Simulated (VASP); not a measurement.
# InAs: GW quasiparticle gap, part 4 of 6

Wanted: how far GW moves the Kohn-Sham levels of InAs. The cell is of the zinc-blende type, one of the forms listed for this formula. The start is a cell from a database of measured crystal structures.

VASP 6.6.1, plane waves and PAW; the level of theory is named at each step.

So far, gap on the k-mesh (eV): step 4 (a start with a gap) 0.542.

The database entry behind the starting cell differs from later determinations by our own check (about 0.4 % short), so it need not match the best structure at ambient conditions.

### 6. evGW0 (continued)

Level of this step: evGW0 on HSE06; plane waves and PAW (In_d_GW, As_GW) (VASP).

Parts of OUTCAR (step 6):

```text
   NELECT =      18.0000    total number of electrons

 E-fermi :   3.4079

 QP shifts <psi_nk| G(iteration)W_0 |psi_nk>: iteration 1
 for sc-GW calculations column KS-energies equals QP-energies in previous step
 and V_xc(KS)=  KS-energies - (<T + V_ion + V_H > + <T+V_H+V_ion>^1  + <V_x>^1)
 k-point   1 :       0.0000    0.0000    0.0000
  band No.  KS-energies  QP-energies   sigma(KS)   V_xc(KS)     V^pw_x(r,r')   Z            occupation Imag(sigma)
    ...
      6      -9.9359      -9.4743     -11.9760     -12.6936     -17.7634       0.6432       2.0000       0.5020
      7       3.1368       2.8409     -12.3613     -11.9741     -13.1074       0.7643       2.0000      -0.2181
      8       3.1368       2.8409     -12.3613     -11.9741     -13.1074       0.7643       2.0000      -0.2181
      9       3.1368       2.8409     -12.3613     -11.9741     -13.1074       0.7643       2.0000      -0.2181
     10       3.6789       3.5335     -10.5344     -10.3492      -7.0119       0.7851       0.0000      -0.3388
     11       7.8172       7.5226      -9.5394      -9.1582      -5.2490       0.7728       0.0000      -0.2963
     12       7.8172       7.5226      -9.5394      -9.1582      -5.2490       0.7728       0.0000      -0.2963
     13       7.8172       7.5226      -9.5394      -9.1582      -5.2490       0.7728       0.0000      -0.2963
    ...

 k-point   2 :       0.1667    0.0000    0.0000
  band No.  KS-energies  QP-energies   sigma(KS)   V_xc(KS)     V^pw_x(r,r')   Z            occupation Imag(sigma)
    ...
      6      -9.6263      -9.1936     -12.1454     -12.8067     -17.8011       0.6543       2.0000       0.4691
      7       0.5737       0.3138     -11.8212     -11.4749     -12.9763       0.7506       2.0000      -0.2201
      8       2.7984       2.4978     -12.2123     -11.8185     -13.0388       0.7633       2.0000      -0.2135
      9       2.7984       2.4978     -12.2123     -11.8185     -13.0388       0.7633       2.0000      -0.2135
     10       5.0784       4.8959     -10.3745     -10.1409      -6.7274       0.7812       0.0000      -0.3139
     11       8.2452       7.9475      -9.6564      -9.2675      -5.2987       0.7654       0.0000      -0.2935
     12       8.2965       7.9979      -9.6352      -9.2460      -5.2242       0.7671       0.0000      -0.3023
     13       8.2965       7.9979      -9.6352      -9.2460      -5.2242       0.7671       0.0000      -0.3023
    ...

 QP shifts <psi_nk| G(iteration)W_0 |psi_nk>: iteration 2
 k-point   1 :       0.0000    0.0000    0.0000
  band No. old QP-enery  QP-energies   sigma(KS)   T+V_ion+V_H  V^pw_x(r,r')   Z            occupation Imag(sigma)
    ...
      6      -9.4743      -9.4055     -12.1263       2.7577     -17.7634       0.6510       2.0000       0.4250
      7       2.8409       2.7794     -12.3505      15.1109     -13.1074       0.7636       2.0000      -0.2200
      8       2.8409       2.7794     -12.3505      15.1109     -13.1074       0.7636       2.0000      -0.2200
      9       2.8409       2.7794     -12.3505      15.1109     -13.1074       0.7636       2.0000      -0.2200
     10       3.5335       3.4924     -10.5470      14.0281      -7.0119       0.7847       0.0000      -0.3404
     11       7.5226       7.4554      -9.5399      16.9754      -5.2490       0.7712       0.0000      -0.2985
     12       7.5226       7.4554      -9.5399      16.9754      -5.2490       0.7712       0.0000      -0.2985
     13       7.5226       7.4554      -9.5399      16.9754      -5.2490       0.7712       0.0000      -0.2985
    ...

 QP shifts <psi_nk| G(iteration)W_0 |psi_nk>: iteration 3
 k-point   1 :       0.0000    0.0000    0.0000
  band No. old QP-enery  QP-energies   sigma(KS)   T+V_ion+V_H  V^pw_x(r,r')   Z            occupation Imag(sigma)
    ...
      6      -9.4055      -9.3999     -12.1545       2.7577     -17.7634       0.6525       2.0000       0.4119
      7       2.7794       2.7657     -12.3495      15.1109     -13.1074       0.7635       2.0000      -0.2204
      8       2.7794       2.7657     -12.3495      15.1109     -13.1074       0.7635       2.0000      -0.2204
      9       2.7794       2.7657     -12.3495      15.1109     -13.1074       0.7635       2.0000      -0.2204
     10       3.4924       3.4818     -10.5492      14.0281      -7.0119       0.7847       0.0000      -0.3408
     11       7.4554       7.4401      -9.5398      16.9754      -5.2490       0.7710       0.0000      -0.2990
     12       7.4554       7.4401      -9.5398      16.9754      -5.2490       0.7710       0.0000      -0.2990
     13       7.4554       7.4401      -9.5398      16.9754      -5.2490       0.7710       0.0000      -0.2990
    ...

 QP shifts <psi_nk| G(iteration)W_0 |psi_nk>: iteration 4
 k-point   1 :       0.0000    0.0000    0.0000
  band No. old QP-enery  QP-energies   sigma(KS)   T+V_ion+V_H  V^pw_x(r,r')   Z            occupation Imag(sigma)
    ...
      6      -9.3999      -9.4009     -12.1592       2.7577     -17.7634       0.6522       2.0000       0.4098
      7       2.7657       2.7625     -12.3494      15.1109     -13.1074       0.7635       2.0000      -0.2205
      8       2.7657       2.7625     -12.3494      15.1109     -13.1074       0.7635       2.0000      -0.2205
      9       2.7657       2.7625     -12.3494      15.1109     -13.1074       0.7635       2.0000      -0.2205
     10       3.4818       3.4792     -10.5496      14.0281      -7.0119       0.7846       0.0000      -0.3409
     11       7.4401       7.4367      -9.5397      16.9754      -5.2490       0.7710       0.0000      -0.2991
     12       7.4401       7.4367      -9.5397      16.9754      -5.2490       0.7710       0.0000      -0.2991
     13       7.4401       7.4367      -9.5397      16.9754      -5.2490       0.7710       0.0000      -0.2991
    ...

[... 8 parts as in an earlier step ...]

[... 29 further parts left out ...]
```

Numbers from this step:

- quasiparticle gap on the mesh: 0.7167 eV
- smallest direct quasiparticle gap on the mesh: 0.7167 eV
- gap of the starting orbitals on the mesh: 0.5421 eV

QP gap by iteration, by row:

```
iteration  gap (eV)  direct gap (eV)
        1    0.6926           0.6926
        2     0.713            0.713
        3    0.7161           0.7161
        4    0.7167           0.7167
```

GW takes the gap from 0.542 to 0.717 eV. Spin-orbit coupling is left out. The value holds for 304 bands, ENCUTGW = 180 eV and this mesh, and isn't shown to be converged in them. VASP warns that the automatic setting of its frequency mesh failed and advises more k points, so the value is in doubt.

Wall times in the study that this comes from, which may hold more runs than are used here (VASP, InAs, 2 atoms, k-mesh 6×6×6, cutoff 300 eV), all on 4 MPI ranks of AMD EPYC 7R43 (Zen 3), shared host:

| run | level | bands | screening cutoff | wall time |
| --- | --- | --- | --- | --- |
| SCF and bands | PBE | – | – | 23 s |
| SCF | PBE | – | – | 3.8 s |
| SCF | HSE06 | – | – | 9.6 min |
| empty bands | HSE06 | – | – | 25 min |
| ALGO = EVGW0 | HSE06 | 304 | 180 eV | 62 min |
| ALGO = EVGW | HSE06 | 304 | 180 eV | 81 min |

Each time is that of one step. Some steps read the files of earlier runs, which need not all be listed here.

### Rerun on a finer frequency grid

One thing was left open. The log of the run of evGW0 on HSE06 for InAs with 304 bands and a gap of 0.717 eV says:

```text
 -----------------------------------------------------------------------------
|                                                                             |
|           W    W    AA    RRRRR   N    N  II  N    N   GGGG   !!!           |
|           W    W   A  A   R    R  NN   N  II  NN   N  G    G  !!!           |
|           W    W  A    A  R    R  N N  N  II  N N  N  G       !!!           |
|           W WW W  AAAAAA  RRRRR   N  N N  II  N  N N  G  GGG   !            |
|           WW  WW  A    A  R   R   N   NN  II  N   NN  G    G                |
|           W    W  A    A  R    R  N    N  II  N    N   GGGG   !!!           |
|                                                                             |
|     Automatic setting of frequency mesh for GW failed. Frequency mesh       |
|     properly not suitable for determining QP energies. Consider             |
|     increasing number of kpoints.                                           |
|                                                                             |
 -----------------------------------------------------------------------------
```

NOMEGA = 48 has to cover frequencies up to 205 eV, and near 10 eV its points are 0.76 eV apart. Its first step, 0.25 eV, is too large beside a starting gap of 0.54 eV. The warning suggests more k points, but the grid itself can be refined on the same mesh. A coarse grid also brings a wide broadening, because the default CSHIFT goes as OMEGAMAX/NOMEGA, and that shifts the quasiparticle levels.

The rerun takes more frequencies, sets the end of the grid's dense part (OMEGAMAX), and fixes CSHIFT so that grid and broadening can be tested one at a time. After a fresh ground state and empty bands, the GW step runs with these changes:

```diff
-NOMEGA = 48
+NOMEGA = 384
+MAXMEM = 1400
+OMEGAMAX = 30
+CSHIFT = 0.2
```

MAXMEM only caps each rank's memory. Started by `mpirun -np 19 vasp_std`, it gives these band edges in OUTCAR:

```text
 k-point   1 :       0.0000    0.0000    0.0000
  band No. old QP-enery  QP-energies   sigma(KS)   T+V_ion+V_H  V^pw_x(r,r')   Z            occupation Imag(sigma)
    ...
      9       2.8493       2.8457     -12.2664      15.1109     -13.1074       0.7568       2.0000       0.0159
     10       3.5579       3.5547     -10.4744      14.0281      -7.0119       0.7711       0.0000      -0.0654
```

One finer run alone wouldn't show convergence, so it is part of a series:

| run | NOMEGA | OMEGAMAX (eV) | CSHIFT (eV) | spacing near 10 eV (eV) | grid warning | gap (eV) | wall time |
| --- | --- | --- | --- | --- | --- | --- | --- |
| first run | 48 | default | default | 0.76 | yes | 0.717 | 62 min |
| the same again | 48 | default | default | 0.76 | yes | 0.718 | 24 min |
| test | 192 | 30 | 0.4 | 0.19 | no | 0.747 | 30 min |
| test | 192 | 30 | 0.2 | 0.19 | no | 0.709 | 28 min |
| rerun | 384 | 30 | 0.2 | 0.15 | no | 0.709 | 35 min |
| test | 384 | 30 | 0.1 | 0.15 | no | 0.694 | 50 min |

Doubling the grid from 192 to 384 points moves the gap by under 1 meV, and the warning is gone. Halving the broadening from 0.4 to 0.2 eV moves it by 38 meV, and halving it again by 15 meV. So the frequency integration is now good to about 0.04 eV. The first run was on 4 MPI ranks of AMD EPYC 7R43 (Zen 3), shared host. The new runs used another build of VASP 6.6.1, on 19 MPI ranks of AMD EPYC (Zen 3) in a virtual machine, shared host.

The gap goes from 0.717 to 0.709 eV. So the coarse grid happened to matter little here, which only the rerun could show. Convergence in the bands, the response cutoff and the k mesh is a separate matter, which this test doesn't settle.

(Continued in part 5 of 6.)

[Lines on the potential files, build, host, timing and source positions are cut from VASP's logs without a mark.]

[Logs are printed without paths, hosts, clocks, repeated set-up lines and the standing remarks that a program may print on its own settings, such as how far it seeks lower states.]

[Hosts, paths, dates, database ids (printed as entryN), source tags and the programs' standing remarks are cut or masked in the printed files.]

[Pressures printed for these runs are not shown converged in the cutoff: they can be off by several GPa and have the wrong sign.]

[In band tables of VASP the shares of atoms and orbitals are scaled to a sum of 1 inside the atoms' spheres.]
